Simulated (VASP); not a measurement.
# WS2 in VASP: further runs

WS2 is run at these levels: PBEsol; tasks: G0W0 quasiparticle levels, vibrations by perturbation theory.

Everything below comes from runs of VASP 6.6.1. Logs are shortened: lines on timing, memory, paths and dates and some standing lists are left out, and cuts for length are marked.

## 1. The cell of the first run

The cell holds a slab with vacuum, 3 atoms: a = 3.184 Å, b = 3.184 Å, c = 16.951 Å, α = 90.00°, β = 90.00°, γ = 120.00°.

## 2. G0W0 quasiparticle levels, PBEsol

Input file POSCAR:

```
WS2
1.0
    3.1835163552      0.0000000000      0.0000000000
   -1.5917581776      2.7570060369      0.0000000000
    0.0000000000      0.0000000000     16.9505778900
W S
1 2
Direct
    0.0000000000      0.0000000000      0.0000000000
    0.3333333333      0.6666666667      0.0920005100
    0.3333333333      0.6666666667      0.9079994900
```

Input file INCAR.step1:

```
SYSTEM = WS2
PREC = Accurate
ENCUT = 500
EDIFF = 1E-8
ISMEAR = 0
SIGMA = 0.01
LREAL = .FALSE.
LASPH = .TRUE.
NELM = 80
ALGO = Normal
LWAVE = .TRUE.
LCHARG = .FALSE.
GGA = PS
```

Input file INCAR.step2:

```
SYSTEM = WS2
PREC = Accurate
ENCUT = 500
EDIFF = 1E-8
ISMEAR = 0
SIGMA = 0.01
LREAL = .FALSE.
LASPH = .TRUE.
NELM = 1
ALGO = Exact
LWAVE = .TRUE.
LCHARG = .FALSE.
GGA = PS
NBANDS = 457
LOPTICS = .TRUE.
ISTART = 1
```

Input file INCAR.step3:

```
SYSTEM = WS2
PREC = Accurate
ENCUT = 500
EDIFF = 1E-8
ISMEAR = 0
SIGMA = 0.01
LREAL = .FALSE.
LASPH = .TRUE.
ALGO = EVGW0
LWAVE = .FALSE.
LCHARG = .FALSE.
GGA = PS
NELMGW = 1
NBANDS = 457
ENCUTGW = 120.0
NOMEGA = 48
PRECFOCK = Fast
ISTART = 1
NBANDSGW = 21
```

Input file KPOINTS:

```
Automatic mesh
0
G
  6 6 2
  0 0 0
```

Potentials or basis: VASP PAW PBE potentials, release 64 (W_sv_GW, S_GW).

On the command line:

```
> cat potpaw_PBE.64/W_sv_GW/POTCAR potpaw_PBE.64/S_GW/POTCAR > POTCAR
> cp INCAR.step1 INCAR
> mpirun -np 1 vasp_std > vasp.out
> cp INCAR.step2 INCAR
> mpirun -np 1 vasp_std > vasp.out
> cp INCAR.step3 INCAR
> mpirun -np 1 vasp_std > vasp.out
```

OUTCAR:

```text
SYSTEM = WS2
   PREC = Accurate
   ENCUT = 500
   EDIFF = 1E-8
   ISMEAR = 0
   LREAL = .FALSE.
   LASPH = .TRUE.
   GGA = PS
   NELMGW = 1
   ENCUTGW = 120.0
   PRECFOCK = Fast
   ISTART = 1

 ion  position               nearest neighbor table
   1  0.000  0.000  0.000-   2 2.41   3 2.41   2 2.41   3 2.41   2 2.41   3 2.41
   2  0.333  0.667  0.092-   1 2.41   1 2.41   1 2.41
   3  0.333  0.667  0.908-   1 2.41   1 2.41   1 2.41

  LATTYP: Found a hexagonal cell.
 ALAT       =     3.1835163552
 C/A-ratio  =     5.3244827413

  Lattice vectors:

 A1 = (   3.1835163552,   0.0000000000,   0.0000000000)
 A2 = (  -1.5917581776,   2.7570060369,   0.0000000000)
 A3 = (   0.0000000000,   0.0000000000,  16.9505778900)

Analysis of symmetry for initial positions (statically):
=====================================================================
 Subroutine PRICEL returns:
 Original cell was already a primitive cell.

 Routine SETGRP: Setting up the symmetry group for a
 hexagonal supercell.

 Subroutine GETGRP returns: Found 12 space group operations
 (whereof 12 operations were pure point group operations)
 out of a pool of 24 trial point group operations.

The static configuration has the point symmetry D_3h.

Analysis of symmetry for dynamics (positions and initial velocities):
=====================================================================
 Subroutine PRICEL returns:
 Original cell was already a primitive cell.

 Routine SETGRP: Setting up the symmetry group for a
 hexagonal supercell.

 Subroutine GETGRP returns: Found 12 space group operations
 (whereof 12 operations were pure point group operations)
 out of a pool of 24 trial point group operations.

The dynamic configuration has the point symmetry D_3h.

 Subroutine INISYM returns: Found 12 space group operations
 (whereof 12 operations are pure point group operations),
 and found     1 'primitive' translations

----------------------------------------------------------------------------------------

                                     Primitive cell

  volume of cell :     148.7748

  direct lattice vectors                    reciprocal lattice vectors
     3.183516355  0.000000000  0.000000000     0.314118066  0.181356150  0.000000000
    -1.591758178  2.757006037  0.000000000     0.000000000  0.362712300  0.000000000
     0.000000000  0.000000000 16.950577890     0.000000000  0.000000000  0.058995039

  length of vectors
     3.183516355  3.183516355 16.950577890     0.362712300  0.362712300  0.058995039

  position of ions in fractional coordinates (direct lattice)
     0.000000000  0.000000000  0.000000000
     0.333333333  0.666666667  0.092000510
     0.333333333  0.666666667  0.907999490

  ion indices of the primitive-cell ions
   primitive index   ion index
                 1           1
                 2           2
                 3           3

----------------------------------------------------------------------------------------

 KPOINTS: Automatic mesh

Automatic generation of k-mesh.
 Grid dimensions read from file:
 generate k-points for:    6    6    2

 Generating k-lattice:

  Cartesian coordinates                     Fractional coordinates (reciprocal lattice)
     0.052353011  0.030226025  0.000000000     0.166666667 -0.000000000  0.000000000
     0.000000000  0.060452050  0.000000000     0.000000000  0.166666667  0.000000000
     0.000000000  0.000000000  0.029497519     0.000000000  0.000000000  0.500000000

  Length of vectors
     0.060452050  0.060452050  0.029497519

  Shift w.r.t. Gamma in fractional coordinates (k-lattice)
     0.000000000  0.000000000  0.000000000

 Subroutine IBZKPT returns following result:
 ===========================================

 Found     14 irreducible k-points:

 Following reciprocal coordinates:
            Coordinates               Weight
  0.000000  0.000000  0.000000      1.000000
  0.166667  0.000000  0.000000      6.000000
  0.333333 -0.000000  0.000000      6.000000
  0.500000  0.000000  0.000000      3.000000
  0.166667  0.166667  0.000000      6.000000
  0.333333  0.166667  0.000000     12.000000
  0.333333  0.333333  0.000000      2.000000
  0.000000  0.000000  0.500000      1.000000
  0.166667  0.000000  0.500000      6.000000
  0.333333 -0.000000  0.500000      6.000000
  0.500000  0.000000  0.500000      3.000000
  0.166667  0.166667  0.500000      6.000000
  0.333333  0.166667  0.500000     12.000000
  0.333333  0.333333  0.500000      2.000000
   k-points           NKPTS =     14   k-points in BZ     NKDIM =     72   number of bands    NBANDS=    457
   number of dos      NEDOS =    301   number of ions     NIONS =      3
   total plane-waves  NPLWV =  72576
   dimension x,y,z NGX =    24 NGY =   24 NGZ =  126
   dimension x,y,z NGXF=    48 NGYF=   48 NGZF=  252
   ions per type =               1   2
   NGX,Y,Z   is equivalent  to a cutoff of  12.53, 12.53, 12.36 a.u.
   NGXF,Y,Z  is equivalent  to a cutoff of  25.07, 25.07, 24.72 a.u.
 SYSTEM =  WS2
   PREC   = accura    normal or accurate (medium, high low for compatibility)
   ISTART =      1    job   : 0-new  1-cont  2-samecut
   ICHARG =      0    charge: 1-file 2-atom 10-const
   ISPIN  =      1    spin polarized calculation?
   LNONCOLLINEAR =      F non collinear calculations
   LSORBIT =      F    spin-orbit coupling
   LASPH  =      T    aspherical Exc in radial PAW
   ENCUT  =  500.0 eV  36.75 Ry    6.06 a.u.   5.80  5.80 30.90*2*pi/ulx,y,z
   NELM   =     60;   NELMIN=  2; NELMDL=  0     # of ELM steps
   EDIFF  = 0.1E-07   stopping-criterion for ELM
   LREAL  =      F    real-space projection
   EDIFFG = 0.1E-06   stopping-criterion for IOM
   NSW    =      0    number of steps for IOM
   IBRION =     -1    ionic relax: 0-MD 1-quasi-New 2-CG
   NFREE  =      0    steps in history (QN), initial steepest desc. (CG)
   ISIF   =      0    stress and relaxation
   ISYM   =      3    0-nonsym 1-usesym 2-fastsym
   POTIM  = 0.5000    time-step for ionic-motion
   TEBEG  =    0.0;   TEEND  =   0.0 temperature during run
   PSTRESS=    0.0 pullay stress
   NELECT =      26.0000    total number of electrons
   NUPDOWN=      -1.0000    fix difference up-down
   EMIN   =  10.00;   EMAX   =-10.00  energy-range for DOS
   EFERMI =   0.00;   METHOD = LEGACY
   ISMEAR =     0;   SIGMA  =   0.01  broadening in eV -4-tet -1-fermi 0-gaus
   EFERMI_NEDOS =   21; number of points for ismear=-14 and -15
   IALGO  =     38    algorithm
   IMIX   =      4    mixing-type and parameters
     AMIX     =   0.40;   BMIX     =  1.00
     AMIX_MAG =   1.60;   BMIX_MAG =  1.00
  volume/ion in A,a.u.               =      49.59       334.66
  Fermi-wavevector in a.u.,A,eV,Ry     =   0.915285  1.729637 11.398226  0.837746
  Thomas-Fermi vector in A             =   2.040009
   LORBIT       =      0    0 simple, 1 ext, 2 COOP (PROOUT), +10 PAW based schemes
   GGA     = PS    functional components
   LHFCALC =     T    Hartree Fock is set to
   PRECFOCK=fast      Normal, Fast or Accurate (Low or Medium for compatibility)
   ENCUT4O =  -1.0   cutoff for four orbital integrals eV
   NKREDX  =     1    reduce k-point grid by
   NKREDY  =     1    reduce k-point grid by
   NKREDZ  =     1    reduce k-point grid by
   AEXX    =    1.0000 exact exchange contribution
   HFSCREEN=    0.0000 screening length (either q_TF or 0.3 A-1)
   HFSCREENC=   0.0000 screening length for correlation (either q_TF or 0.3 A-1)
   ENCUTFOCK=  -1.0 apply spherical cutoff to Coloumb kernel
   IVDW    =     0    specifies the selected vdW correction
   LEPSILON=     F    determine dielectric tensor
   LRPA    =     F    only Hartree local field effects (RPA)
   LRPAFORCE           =     F    calculate RPA forces
   ENCUTGW             = 120.0    cutoff for response function in eV
   ENCUTGWSOFT         =  96.0    soft cutoff for Coulomb kernel in GW response function in eV
   ENCUTLF             =  -1.0    cutoff for local field effects
   NELMGW              =     1    number of iterations in solving QP/BSE equation
   NELMHF              =     1    number of iterations in the inner HF iteration
   NKREDLFX            =     1    NKREDLFY  =   1   NKREDLFZ  =   1
 non-spin polarized calculation
 Gauss-broadening in eV      SIGMA  =   0.01
  energy-cutoff  :      500.00
  volume of cell :      148.77
 maximum number of plane-waves:      3788
 NGX is ok and might be reduce to    24
  NGX = 14; NGY = 14; NGZ = 80
   NGX = 11   NGY = 11   NGZ = 61
 maximum number of plane-waves:       454
 NGX is ok and might be reduce to    14

 QP shifts <psi_nk| G(iteration)W_0 |psi_nk>: iteration 1
 for sc-GW calculations column KS-energies equals QP-energies in previous step
 and V_xc(KS)=  KS-energies - (<T + V_ion + V_H > + <T+V_H+V_ion>^1  + <V_x>^1)

 k-point   1 :       0.0000    0.0000    0.0000
  band No.  KS-energies  QP-energies   sigma(KS)   V_xc(KS)     V^pw_x(r,r')   Z            occupation Imag(sigma)

      1     -75.1321     -76.1951     -24.4925     -22.7337     -38.6709       0.6044       2.0000       2.7297
      2     -39.3784     -40.7604     -23.4791     -21.4838     -31.8782       0.6926       2.0000       1.5626
      3     -39.2194     -40.5349     -23.5402     -21.6360     -31.7680       0.6908       2.0000       1.3021
      4     -39.2194     -40.5349     -23.5402     -21.6360     -31.7680       0.6908       2.0000       1.3021
      5     -15.9260     -16.9195     -14.8556     -13.4928     -21.7274       0.7290       2.0000       1.9368
      6     -14.2350     -15.2799     -15.1697     -13.7341     -21.4898       0.7278       2.0000       1.6707
[... 13 lines left out ...]
     20       4.4641       4.3391      -2.5033      -2.3662      -0.7934       0.9117       0.0000      -0.1662
     21       5.6246       5.3953      -2.9870      -2.7360      -1.2277       0.9139       0.0000      -0.1670

 k-point   2 :       0.1667    0.0000    0.0000
  band No.  KS-energies  QP-energies   sigma(KS)   V_xc(KS)     V^pw_x(r,r')   Z            occupation Imag(sigma)

      1     -75.1279     -76.1925     -24.4955     -22.7364     -38.6684       0.6052       2.0000       2.7250
      2     -39.3628     -40.7445     -23.4929     -21.4983     -31.8774       0.6927       2.0000       1.5371
      3     -39.3046     -40.6244     -23.4808     -21.5677     -31.7885       0.6899       2.0000       1.3883
      4     -39.2393     -40.5558     -23.5283     -21.6215     -31.7741       0.6904       2.0000       1.3187
      5     -15.4818     -16.4744     -14.9847     -13.6195     -21.6862       0.7271       2.0000       1.8322
      6     -14.0761     -15.1053     -15.2358     -13.8216     -21.5150       0.7277       2.0000       1.6356
[... 13 lines left out ...]
     20       5.6671       6.0523      -7.2827      -7.7288      -4.1137       0.8636       0.0000      -0.2887
     21       6.3899       6.6227      -5.9454      -6.2109      -3.1378       0.8770       0.0000      -0.2721
[... 258 lines left out ...]
      5     -13.8085     -14.7848     -15.5927     -14.2480     -21.6958       0.7261       2.0000       1.4840
      6     -13.4825     -14.4511     -15.5418     -14.2090     -21.6702       0.7268       2.0000       1.5092
[... 13 lines left out ...]
     20       7.3019       7.8143      -6.7392      -7.3395      -3.3497       0.8536       0.0000      -0.3698
     21       8.0561       8.8079      -8.4521      -9.3414      -4.4761       0.8454       0.0000      -0.5246

 k-point  14 :       0.3333    0.3333    0.5000
  band No.  KS-energies  QP-energies   sigma(KS)   V_xc(KS)     V^pw_x(r,r')   Z            occupation Imag(sigma)

      1     -75.1133     -76.1891     -24.5055     -22.7461     -38.6595       0.6114       2.0000       2.7091
      2     -39.4698     -40.7959     -23.3578     -21.4421     -31.7960       0.6923       2.0000       1.5432
      3     -39.4355     -40.7705     -23.4074     -21.4688     -31.8573       0.6886       2.0000       1.5137
      4     -39.3084     -40.6940     -23.5425     -21.5497     -31.8700       0.6953       2.0000       1.4480
      5     -13.4659     -14.4402     -15.7541     -14.4181     -21.7363       0.7293       2.0000       1.4156
      6     -13.3363     -14.2944     -15.6306     -14.3130     -21.7229       0.7272       2.0000       1.4791
[... 13 lines left out ...]
     20       8.1218       8.7725      -7.3905      -8.1671      -3.4922       0.8379       0.0000      -0.4342
     21       9.1940      10.0345      -8.9748      -9.9784      -4.7190       0.8374       0.0000      -0.5866
```

Run time: 2.7 h. Hardware: 1 thread of Intel Xeon 8259CL, shared host; peak memory 4.5 GiB.

Results:

```yaml
Quasiparticle_gap: 3.08 eV
Least_direct_quasiparticle_gap: 3.08 eV
Band_gap_of_the_starting_levels_on_the_mesh: 1.77 eV
Least_direct_gap_of_the_starting_levels_on_the_mesh: 1.78 eV
```

Caveat: the k points lie up to 0.38 Å⁻¹ apart; screening cutoff and mesh are small and nothing is extrapolated, so the quasiparticle values aren't converged; there is no dipole correction, which matters where the two faces differ; spin-orbit coupling is left out, which moves the levels of the heavy elements.

## 3. Vibrations by perturbation theory, PBEsol

Input file INCAR:

```
SYSTEM = WS2
ALGO = Normal ; EDIFF = 1E-8
ENCUT = 520 ; GGA = PS
IBRION = 8 ; ISIF = 2
ISMEAR = 0 ; LASPH = .True.
LCHARG = .True. ; LEPSILON = .True.
LREAL = .False. ; LWAVE = .False.
NBANDS = 20 ; NELM = 60
NSW = 1 ; PREC = Accurate
SIGMA = 0.01
```

Input file KPOINTS:

```
k-points
0
Gamma
  8 8 2
  0 0 0
```

POSCAR is that of step 2.

Potentials or basis: VASP PAW PBE potentials, release 64 (W_sv, S).

On the command line:

```
> cat potpaw_PBE.64/W_sv/POTCAR potpaw_PBE.64/S/POTCAR > POTCAR
> mpirun -np 1 vasp_std > vasp.out
```

OUTCAR:

```text
SYSTEM = WS2
   EDIFF = 1E-8
   ENCUT = 520
   GGA = PS
   IBRION = 8
   ISIF = 2
   ISMEAR = 0
   LASPH = .True.
   LEPSILON = .True.
   LREAL = .False.
   NELM = 60
   NSW = 1
   PREC = Accurate

 ion  position               nearest neighbor table
   1  0.000  0.000  0.000-   2 2.41   3 2.41   2 2.41   3 2.41   2 2.41   3 2.41
   2  0.333  0.667  0.092-   1 2.41   1 2.41   1 2.41
   3  0.333  0.667  0.908-   1 2.41   1 2.41   1 2.41

  LATTYP: Found a hexagonal cell.
 ALAT       =     3.1835163552
 C/A-ratio  =     5.3244827413

  Lattice vectors:

 A1 = (   3.1835163552,   0.0000000000,   0.0000000000)
[... 783 lines left out ...]
  1Y    -0.000000  -21.200604    0.000000    0.000000   10.600302   -0.000000    0.000000   10.600302    0.000000
  1Z     0.000000   -0.000000  -32.298650    0.000000    0.000000   16.149325   -0.000000   -0.000000   16.149325
  2X    10.606872    0.000000    0.000000  -10.274831    0.000000   -0.000000   -0.332041    0.000000   -0.000000
  2Y     0.000000   10.606872    0.000000    0.000000  -10.274831   -0.000000    0.000000   -0.332041    0.000000
  2Z     0.000000    0.000000   16.154414    0.000000   -0.000000  -18.043976    0.000000    0.000000    1.889562
  3X    10.606872    0.000000    0.000000   -0.332041    0.000000   -0.000000  -10.274831    0.000000    0.000000
  3Y     0.000000   10.606872    0.000000    0.000000   -0.332041    0.000000    0.000000  -10.274831    0.000000
  3Z     0.000000    0.000000   16.154414    0.000000   -0.000000    1.889562   -0.000000   -0.000000  -18.043976

 Eigenvectors and eigenvalues of the dynamical matrix
 ----------------------------------------------------

   1 f  =   12.886486 THz    80.968179 2PiTHz  429.846901 cm-1    53.294199 meV
             X         Y         Z           dx          dy          dz
      0.000000  0.000000  0.000000     0.000000    0.000000    0.508483
     -0.000000  1.838004  1.559462    -0.000000   -0.000000   -0.608870
     -0.000000  1.838004 15.391116    -0.000000    0.000000   -0.608870
[... 43 lines left out ...]
   9 f/i=    0.001416 THz     0.008899 2PiTHz    0.047242 cm-1     0.005857 meV
             X         Y         Z           dx          dy          dz
      0.000000  0.000000  0.000000    -0.860942    0.016804    0.000000
     -0.000000  1.838004  1.559462    -0.359443    0.007016   -0.000000
     -0.000000  1.838004 15.391116    -0.359443    0.007016    0.000000

--------------------------------------------------------------------------------------------------------

 MACROSCOPIC STATIC DIELECTRIC TENSOR IONIC CONTRIBUTION
 ------------------------------------------------------
           0.018182     0.000000     0.000000
           0.000000     0.018182     0.000000
           0.000000     0.000000     0.000342
 ------------------------------------------------------

 ELASTIC MODULI CONTR FROM IONIC RELAXATION (kBar)
 Direction    XX          YY          ZZ          XY          YZ          ZX
 --------------------------------------------------------------------------------
 XX        -155.6191   -116.3377   -377.9194     -0.0000     -0.0000     -0.0000
 YY        -116.3377   -155.6191   -377.9194      0.0000     -0.0000     -0.0000
 ZZ        -377.9194   -377.9194  -1050.3362     -0.0000     -0.0000     -0.0000
 XY          -0.0000      0.0000     -0.0000    -19.6407      0.0000      0.0000
 YZ          -0.0000     -0.0000     -0.0000      0.0000   -540.8852     -0.0000
 ZX          -0.0000     -0.0000     -0.0000      0.0000     -0.0000   -457.2381
 --------------------------------------------------------------------------------

 PIEZOELECTRIC TENSOR IONIC CONTR  for field in x, y, z        (C/m^2)
          XX          YY          ZZ          XY          YZ          ZX
  --------------------------------------------------------------------------------
  x     0.00000    -0.00000     0.00000     0.01778    -0.00000    -0.00000
  y     0.01778    -0.01778     0.00000     0.00000    -0.00000    -0.00000
  z     0.00000     0.00000     0.00000     0.00000     0.00000    -0.00000
```

stdout:

```text
POSCAR found type information on POSCAR W S
 POSCAR found :  2 types and       3 ions
 scaLAPACK will be used
 -----------------------------------------------------------------------------
|                                                                             |
|                                                                             |
[... 47 lines left out ...]
 first order change of Fermi-energy  -0.20960E-05
 force on displaced ion       2 direction 1 : -10.275   0.002   0.001
 Born effective charge ion    2 direction 1 :   0.281   0.001   0.000
 Linear response progress:
 first order change of Fermi-energy  -0.23135E+00
 force on displaced ion       2 direction 3 :  -0.000   0.000 -18.044
 Born effective charge ion    2 direction 3 :   0.000  -0.000   0.040
 Born effective charges drift removed
 Linear response finished
```

Wall time 11 min (1 thread of Intel Xeon 6975P-C (Granite Rapids), shared host); peak memory 0.67 GiB.

What came out:

```yaml
Electronic_dielectric_tensor_diagonal: 5.63, 5.63, 1.43
Born_charges_mean_of_the_diagonal: W -0.41; S +0.20 e
Highest_phonon_frequency_at_Γ_LO-TO_splitting_left_out: 430 cm⁻¹
```

Phonon frequencies in cm⁻¹ (negative: imaginary):
```tsv
q point	frequencies
(0.000, 0.000, 0.000)	0 0 0 290 290 348 348 411 430
```

Electronic dielectric tensor:
```
5.63 0.00 0.00
0.00 5.63 0.00
0.00 0.00 1.43
```

Born effective charge tensors (e):
atom 1, W
```
-0.56  0.00  0.00
 0.00 -0.56  0.00
 0.00  0.00 -0.10
```
atom 2, S
```
0.28 0.00 0.00
0.00 0.28 0.00
0.00 0.00 0.05
```
atom 3, S
```
0.28 0.00 0.00
0.00 0.28 0.00
0.00 0.00 0.05
```

Caveat: the cell stands under pressure or tension, which shifts response properties; there is no dipole correction, which matters where the two faces differ; spin-orbit coupling is left out, which moves the levels of the heavy elements.

Refining the calculation:

There is a warning in the output of one of the VASP runs behind these results (WS2, GW on PBEsol, 6×6×2 mesh):

```
Automatic setting of frequency mesh for GW failed. Frequency mesh
properly not suitable for determining QP energies. Consider
increasing number of kpoints.
```

The frequency grid, with NOMEGA = 48 and OMEGAMAX left to VASP, is too coarse for a Kohn–Sham gap of 1.77 eV. By default VASP stretches the grid to reach the deepest valence level, and W_sv_GW holds deep semicore states, so few points are left for the transitions near the gap. The warning speaks of k-points, but it appears when OMEGAMAX/NOMEGA is more than about half the Kohn–Sham gap, and a denser frequency grid ends it on the same k mesh.

So the calculation was run again with these lines in the INCAR, and nothing else changed:

```
NOMEGA = 96
OMEGAMAX = 30
```

The warning no longer appears. A third run, with NOMEGA = 192, tests whether that is enough.

|  | first run | second run | third run |
| --- | --- | --- | --- |
| quasiparticle gap (eV) | 3.08 | 2.82 | 2.80 |

The coarse grid made the gap 0.26 eV wider than the second run's. Refining further moves it by only 0.02 eV, so about 2.80 eV is the value to keep from these settings. The k mesh, the bands and the response cutoff are unchanged, so this says nothing about their convergence.

All runs used VASP 6.6.1, the later ones in a build with local bug fixes that don't change this comparison. The second took 56 min on one core of an Intel Xeon 6975P-C, on a shared host.
